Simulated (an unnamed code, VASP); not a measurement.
# Cross-check of PtSe2 between VASP and the unnamed code, part 2 of 2

Wanted: the spread between two codes on one cell, functional and k mesh. The cell is taken from a series of runs on this material, whose earlier steps may have relaxed, scaled, displaced or heated it; both programs get it as it stands.

VASP 6.6.1 and the unnamed code.

So far: The starting structure; VASP: zone-centre phonons, PBE.

**3. The unnamed code: zone-centre phonons, PBE**

Level of this step: the unnamed code beside VASP: Kohn-Sham DFT, plane waves, PBE (unnamed code).

The unnamed code runs on its PAW soft_1 files.

The same cell, functional and mesh now go to the unnamed code, which takes its cutoff from its data sets.

File input.yaml:

```yaml
crystal:
  lattice:
    - [3.9355632511, 0.0, 0.0]
    - [-1.9677816256, 3.4082977536, 0.0]
    - [0.0, 0.0, 29.9272]
  atoms:
    - { symbol: Pt, position: [0.0, 0.0, 0.3341441899] }
    - { symbol: Se, position: [0.3333333333, 0.6666666667, 0.3744966084] }
    - { symbol: Se, position: [0.6666666667, 0.3333333333, 0.2937917714] }
  periodic: [true, true, false]
kpoints:
  mp_grid: { grid: [9, 9, 1] }
hamiltonian:
  xc: pbe
  pseudopotentials: { kind: paw, paw: { folder: soft_1 } }
scf:
  occupations: { method: fixed }
output:
  eigenvalues: true
phonons:
  method: dfpt
```

Launch:

```
dft run input.yaml --threads 4 --pin off --max-ram 16384MiB --backend cpu --events-out ev --progress --plain --runs-dir out
```

Numbers of over 12 decimals in the logs are rounded to 6 here.

The log of the run:

```text
Warning: crystal.symmetry: narrowed to the stabiliser of the run's FFT grids — unitary ops 12 → 6. A phonons.method: dfpt run fills in the rows of the dynamical matrix that it does not solve by its symmetry operations, which is exact only for operations that map its FFT grids onto themselves: filled in by any other, the frequencies could depend on the order in which like atoms are typed, or, by more than the grids' own error, on where the crystal sits among the grids' points. Excluded: 6 operations. The run can therefore solve more perturbations, solve them on more k-points, or both, and cost more. [rest of the remark cut]
Engine: dft, aarch64-unknown-linux-gnu
Pseudopotentials: kind: paw
Pseudopotential: Pt, paw, valence charge 18, recommended cutoff 420 eV (normal), soft_1/Pt.paw
Pseudopotential: Se, paw, valence charge 16, recommended cutoff 420 eV (normal), soft_1/Se.paw
Functional definition: PBE
  parameter kappa = 0.804
  parameter beta = 0.066725
  exchange = pbe_x(kappa = kappa, mu = beta*pi^2/3)
  correlation = pbe_c(beta = beta)
Crystal: 3 atoms, lattice volume = 401.431 Å³
Basis set: ecut = 420 eV, 7937 PW (Γ), exchange–correlation on 54×54×432 points (8 copies of the dense FFT grid, shifted against one another)
Bands: 30, of which v1, the nominal top of the filled ones, is band 25 counted from 1 (24 counted from 0)
Symmetry: 12 space group operations
k-points: 25 of 81 (irreducible under 2 space group operations, time reversal used)
Non-local potential: Pt, projectors of the file, l = 0: 3, l = 1: 2, l = 2: 2, l = 3: 1
Non-local potential: Se, projectors of the file, l = 0: 2, l = 1: 2, l = 2: 3, l = 3: 1
PAW form: soft (Blöchl's): semilocal exchange-correlation on the pseudo side does not see the compensation charge
PAW one-centre angular grid: Pt, 590 points (default); XC on 64 Gauss nodes
PAW one-centre angular grid: Se, 590 points (default); XC on 64 Gauss nodes
Initial density: superposition of atomic densities (neutral atoms: chi_scale 0, normalization atom)
Initial wavefunctions: pseudopotential atomic-orbital guess
Functional: x = pbe(κ = 0.804, μ = 0.219515), c = pbe(β = 0.066725)
SCF iter   1: F=—  HF=-23464.732570 eV  |F-HF|=—  |Δ(HF+E_count)|=         —  Δρ=3.22e-2  dr2=4.84e0  ethr=3.10e-3  ⟨swp⟩=6.0  Hψ=3019  notcnv=0  defer=74
preconditioner: auto → Resta (q_TF=auto, 1.928 Å⁻¹)  ε∞=1.9  [insulator: Δε(μ)=1.527 eV  Ē_g=8.925 eV  n_scr=48 (ndim 8)  ℏωp=8.7 eV  f_vac=0.795  ε∞_Penn≈1.9  vacuum switching on, ρ_ref=5.8e-3 e/Å³]
SCF iter   2: F=—  HF=-23464.729997 eV  |F-HF|=—  |Δ(HF+E_count)|=   2.57e-3  Δρ=2.31e-2  dr2=4.31e0  ethr=3.10e-3  ⟨swp⟩=4.2  Hψ=2018  notcnv=0  defer=75
SCF iter   3: F=—  HF=-23463.924062 eV  |F-HF|=—  |Δ(HF+E_count)|=   8.06e-1  Δρ=7.50e-3  dr2=9.51e-2  ethr=3.10e-3  ⟨swp⟩=3.1  Hψ=1560  notcnv=0  defer=75
SCF iter   4: F=—  HF=-23463.910524 eV  |F-HF|=—  |Δ(HF+E_count)|=   1.35e-2  Δρ=1.10e-3  dr2=8.23e-3  ethr=1.90e-4  ⟨swp⟩=3.0  Hψ=1429  notcnv=0  defer=75
SCF iter   5: F=—  HF=-23463.908996 eV  |F-HF|=—  |Δ(HF+E_count)|=   1.53e-3  Δρ=2.74e-4  dr2=2.53e-4  ethr=1.65e-5  ⟨swp⟩=3.4  Hψ=1240  notcnv=0  defer=75
SCF iter   6: F=—  HF=-23463.909030 eV  |F-HF|=—  |Δ(HF+E_count)|=   3.39e-5  Δρ=6.64e-5  dr2=3.02e-5  ethr=5.06e-7  ⟨swp⟩=3.8  Hψ=1832  notcnv=0  defer=75
SCF iter   7: F=—  HF=-23463.909016 eV  |F-HF|=—  |Δ(HF+E_count)|=   1.31e-5  Δρ=2.12e-5  dr2=2.63e-6  ethr=6.05e-8  ⟨swp⟩=2.6  Hψ=1359  notcnv=0  defer=75
SCF iter   8: F=—  HF=-23463.909118 eV  |F-HF|=—  |Δ(HF+E_count)|=   1.01e-4  Δρ=3.55e-6  dr2=3.79e-8  ethr=5.26e-9  ⟨swp⟩=3.1  Hψ=1278  notcnv=0  defer=75
SCF iter   9: F=—  HF=-23463.909118 eV  |F-HF|=—  |Δ(HF+E_count)|=   7.34e-8  Δρ=6.83e-7  dr2=2.86e-9  ethr=7.58e-11  ⟨swp⟩=3.8  Hψ=1800  notcnv=0  defer=75
SCF iter  10: F=—  HF=-23463.909118 eV  |F-HF|=—  |Δ(HF+E_count)|=   4.21e-9  Δρ=1.81e-7  dr2=3.00e-10  ethr=5.72e-12  ⟨swp⟩=3.0  Hψ=1283  notcnv=0  defer=75
SCF iter  11: F=-23463.909118 eV  HF=-23463.909118 eV  |F-HF|=1.20e-10  |Δ(HF+E_count)|=  2.55e-11  Δρ=2.63e-8  dr2=2.74e-12  ethr=1.00e-12  ⟨swp⟩=26.7  Hψ=7077  notcnv=0
SCF 1 converged in 11 iterations: F = -23463.909118 eV  dr2 = 2.74e-12
  greatest PAW one-centre occupation: 1.000 electrons in one spin orbital (limit 2), on the Pt atom at site 0 (counted from 0), in its partial waves of l = 0
DFPT response loops at Γ: preconditioner auto → none (the input reference at scf.mixing.eps_inf says where Resta's filter doesn't serve); β = 0.50; Broyden in place of MSR1
SCF converged after 11 iterations
Free energy (F): -23463.909118 eV
Harris-Foulkes:  -23463.909118 eV  (|F-HF|=1.20e-10)
Internal energy: -23463.909118 eV  (E = F + TS)
E sigma→0 (E₀):  -23463.909118 eV
Fermi energy:    -5.621650 eV
--- Per-component energies (eV) ---
  E_band       = -1847.239941
  E_kinetic    = 812.442520
  E_local      = -112586.229655  (includes V_loc(G=0)·N_el)
  E_nonlocal   = -504.249217
  E_hartree    = 55787.609530
  E_xc         = -400.262674
  E_vxc        = -449.055690  (∫ρ·V_xc dr)
  E_paw        = -13744.577930  (= ΣΔE_a)
  E_vpaw       = -695.367432  (= ΣTr[D̂ρ^β])
  E_aug_tail   = 0.000334  (compensation charges beyond the density's cutoff)
  E_ewald      = 47171.357976
  E_smearing   = -0.000000  (= −TS)
  E_closure    = 0.000000  (closes the sum)
  Σ components = -23463.909118   (vs F -23463.909118, Δ=0.00e0)
--- Band table (eV; the first three rows and the last of 25) ---
  k-point 0: bands = [... 21 lower, -6.7374, -6.1600, -6.0626, -6.0626, -3.1319, -3.1319, -1.5407 (-1.5407°), -0.5374, ... 1 higher]
  k-point 1: bands = [... 21 lower, -7.2639, -6.0935, -5.9897, -5.9350, -3.7559, -3.2736, -1.0781 (-1.0781°), -0.2887, ... 1 higher]
  k-point 2: bands = [... 21 lower, -7.7708, -6.3560, -6.2692, -5.6217, -4.5666, -3.4170, -0.4315 (-0.4315°), -0.1659, ... 1 higher]
  k-point 24: bands = [... 21 lower, -8.0325, -7.2108, -7.0422, -5.9677, -4.1291, -3.9737, -0.0638 (-0.0638°), 0.7998, ... 1 higher]
  ° read free of the cell's end (the report's vacuum.weakly_bound_levels)
--- Phonons (Γ-DFPT): 6 representative perturbations + reference, on 25 of 81 k-points (Σ response iterations 25) ---
  ASR residual: 9.676e-5 → 0.000e0 eV/Å²; symmetrization residual: 3.568e-5 eV/Å²
  The last average, over the group as it would stand without the narrowing to the FFT grids, took up to 2.869e-6 eV/Å² of the zone centre's force constants
  ASR residual per site (eV/Å²): 9.68e-5 3.06e-6 1.91e-5
  Γ frequencies (cm⁻¹): 0.00 0.00 0.00 161.25 161.25 181.86 182.54 182.54 212.38
  non-analytic LO–TO correction: not included (Born effective charges unavailable; polar crystals: no LO–TO splitting at Γ)
```

The job ended after 54 s (4 threads of Arm Neoverse V2, shared host; peak memory 1.5 GiB).

**4. Comparison**

Known differences besides the potentials themselves: fixed occupations in the unnamed code, narrow Gaussian smearing in VASP; the unnamed code cuts the interaction across the vacuum, VASP repeats the sheet with a dipole correction (LDIPOL); the data sets hold 50 valence electrons in the unnamed code (on its PAW soft_1 files) and 22 in VASP; the cutoff is 420 eV in the unnamed code and 500 eV in VASP. Total energies have different zeros and are not compared.

Compared:

| quantity | unnamed code | VASP | difference |
| --- | --- | --- | --- |
| optical mode 1 to 2 (cm⁻¹) | 161.2 | 161.2 | +0.03 % |
| optical mode 3 (cm⁻¹) | 181.9 | 182.3 | -0.25 % |
| optical mode 4 to 5 (cm⁻¹) | 182.5 | 182.9 | -0.20 % |
| optical mode 6 (cm⁻¹) | 212.4 | 213.3 | -0.42 % |

Modes are paired by rising frequency, not by their patterns, so a pair may set unlike modes beside each other; they are those without the splitting of longitudinal modes. Where the cell holds vacuum, a pressure given here is an average over it and none of the material.

**5. Results**

```
r.m.s. difference of the optical zone-centre modes, each program's sorted by frequency (zone-centre phonons, PBE) : 0.46 cm⁻¹
```

The r.m.s. difference of the optical zone-centre modes, each program's sorted by frequency is 0.46 cm⁻¹ (zone-centre phonons, PBE). The data sets hold unlike numbers of valence electrons (50 in the unnamed code and 22 in VASP), so part of the differences may come from the potentials. How closely two codes agree says nothing of how well the functional describes the real material.

**A check: the dipole correction in a response run**

The run discussed here is from an earlier part, so its input isn't shown above.

The input of VASP's phonon run of PtSe2 at PBE combines linear response (IBRION = 8) with the dipole correction (LDIPOL). VASP doesn't warn of that, but in this version the combination can spoil the modes that move atoms along the normal.

The rerun leaves the dipole correction out. Changes to INCAR:

```diff
-LDIPOL = .TRUE.
-IDIPOL = 3
-DIPOL = 0.5 0.5 0.334
-LVHAR = .TRUE.
-KPAR = 2
+KPAR = 4
```

KPAR shares the k points among the ranks. The runs of the test:

| run | LDIPOL |
| --- | --- |
| first run | on |
| rerun | off |
| finite displacements | on |

The modes in cm⁻¹, with imaginary ones negative and each column sorted, so that a row need not be the same vibration throughout:

| no. | first run | rerun | finite displacements | unnamed code, unchanged |
| --- | --- | --- | --- | --- |
| 1 | -2.9 | -0.1 | -0.1 | 0.0 |
| 2 | -0.1 | -0.1 | -0.1 | 0.0 |
| 3 | -0.1 | -0.1 | 0.0 | 0.0 |
| 4 | 161.2 | 161.2 | 161.2 | 161.2 |
| 5 | 161.2 | 161.2 | 161.2 | 161.2 |
| 6 | 182.3 | 182.1 | 182.0 | 181.9 |
| 7 | 182.9 | 182.9 | 183.0 | 182.5 |
| 8 | 182.9 | 182.9 | 183.0 | 182.5 |
| 9 | 213.3 | 212.7 | 212.6 | 212.4 |

Finite displacements (IBRION = 6) are an independent check, and do work with the dipole correction. Row by row, the rerun and that check differ by at most 0.1 cm⁻¹. The first run was on 2 MPI ranks of Intel Xeon 6975P-C (Granite Rapids), shared host. The new runs used another build of VASP 6.6.1, on 4 MPI ranks of AMD EPYC (Zen 3) in a virtual machine, shared host.

Row by row, the first run and the rerun differ by at most 2.9 cm⁻¹. Row by row, the rerun and the unnamed code differ by at most 0.4 cm⁻¹. The other numbers above are still those of the first settings.

[Lines on the potential files, build, host, timing and source positions are cut from VASP's logs without a mark.]

[Logs are printed without paths, hosts, clocks, repeated set-up lines and the standing remarks that a program may print on its own settings, such as how far it seeks lower states.]

[Hosts, paths, dates, database ids (printed as entryN), source tags and the programs' standing remarks are cut or masked in the printed files.]

[VASP runs that did not converge can be left out without a line of their own.]
